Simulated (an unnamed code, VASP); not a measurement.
# One calculation of Fe4Pt, two programs

```
CELL_PARAMETERS angstrom
2.63350 0.00000 0.00000
-1.31675 2.28067 0.00000
0.00000 0.00000 21.68110
ATOMIC_POSITIONS crystal
Fe 0.66667 0.33333 0.14687
Fe 0.66667 0.33333 0.35313
Fe 0.66667 0.33333 0.54901
Fe 0.66667 0.33333 0.95099
Fe 0.33333 0.66667 0.04901
Fe 0.33333 0.66667 0.45099
Fe 0.33333 0.66667 0.64687
Fe 0.33333 0.66667 0.85313
Pt 0.66667 0.33333 0.75000
Pt 0.33333 0.66667 0.25000
```

Alike in both runs: functional PBE; k mesh 6 × 6 × 1; occupations gaussian, width 0.1 eV; collinear spin.

The unnamed code relaxed the structure, and its values are those at the end. VASP's run is a single point on that final structure, the one shown.

|  | VASP | unnamed code |
| --- | --- | --- |
| version | VASP 6.6.1 | unnamed code |
| potentials or method | VASP PAW PBE potentials, release 64 (Fe, Pt), cutoff 520 eV | scalar-relativistic, plane waves, PAW |
| valence electrons in the cell | 84 | 164 |

|  | VASP | unnamed code | unnamed code less VASP |
| --- | --- | --- | --- |
| gap on the k mesh at the Fermi level (eV) | none | none | - |
| pressure (GPa) | -0.3 | 0.1 | +0.38 |
| rms of the force components (eV/Å) | 0.011 | 0.006 | -0.0053 |
| net moment per atom (μB) | 2.17 | 2.19 | +0.017 |
| size of the moment on the site where the two differ most (μB) | 0.19 | 0.25 | +0.065 |

Site moments also hang on the region over which each program counts them. A gap of «none» marks a metal or a gap that the smearing closes. With one functional, cell and mesh, what is left measures potentials, basis and numerics. VASP's potentials hold 84 valence electrons a cell and the unnamed code's 164, so a difference there can come from the potentials and not from the codes.

The k mesh is coarse, so the values compare programs but aren't converged. Spin-orbit coupling is off throughout. Noted on VASP's run: too few bands were computed for a metal, which may touch its energy and stress.

Run times:

|  | unnamed code | VASP |
| --- | --- | --- |
| wall time | 93 s | not given |
| run on | 1 thread | 1 core |
| processor | Intel Xeon at 2.7 GHz | Intel Xeon Platinum 8488C (Sapphire Rapids) |
| launch command | `dft run input.yaml --threads 1 --pin off --max-ram 2560MiB --backend cpu --events-out ev --progress --plain --runs-dir out` | `mpirun -np 1 vasp_std > vasp.out` |

Each run was timed once on a host shared with other jobs, which can slow it. The unnamed code's time covers its whole relaxation, of 5 steps. The unnamed code was a development build.

A closer look at the VASP input:

There is a warning in the output of the VASP run above:

```
Your highest band is occupied at some k-points! Unless you are
performing a calculation for an insulator or semiconductor, without
unoccupied bands, you have included TOO FEW BANDS!! Please increase
the parameter NBANDS in file INCAR to ensure that the highest band
is unoccupied at all k-points. It is always recommended to include
a few unoccupied bands to accelerate the convergence of
molecular-dynamics runs (even for insulators or semiconductors),
since the presence of unoccupied bands improves wavefunction
prediction and helps to suppress 'band-crossings'.
```

With 57 bands the highest one wasn't always empty. A run without an empty band can't tell whether further states should be occupied, and if they should, its results are off.

The run was repeated with this line in the INCAR, all else as before:

```
NBANDS = 80
```

The warning no longer appears.

|  | first run | second run |
| --- | --- | --- |
| energy per atom, σ → 0 (eV) | -7.7252 | -7.7304 |
| size of the cell's net moment (μB) | 21.72 | 21.89 |
| largest force on an atom (eV/Å) | 0.031 | 0.017 |

With the change the net moment rises by 0.17 μB and the energy per atom falls by 0.0052 eV. As far as this setting goes, the second run's values are the better ones. The other settings and the input cell are as before, and weren't tested.

Both runs used VASP 6.6.1, the later one in a build with local bug fixes that don't change this comparison.
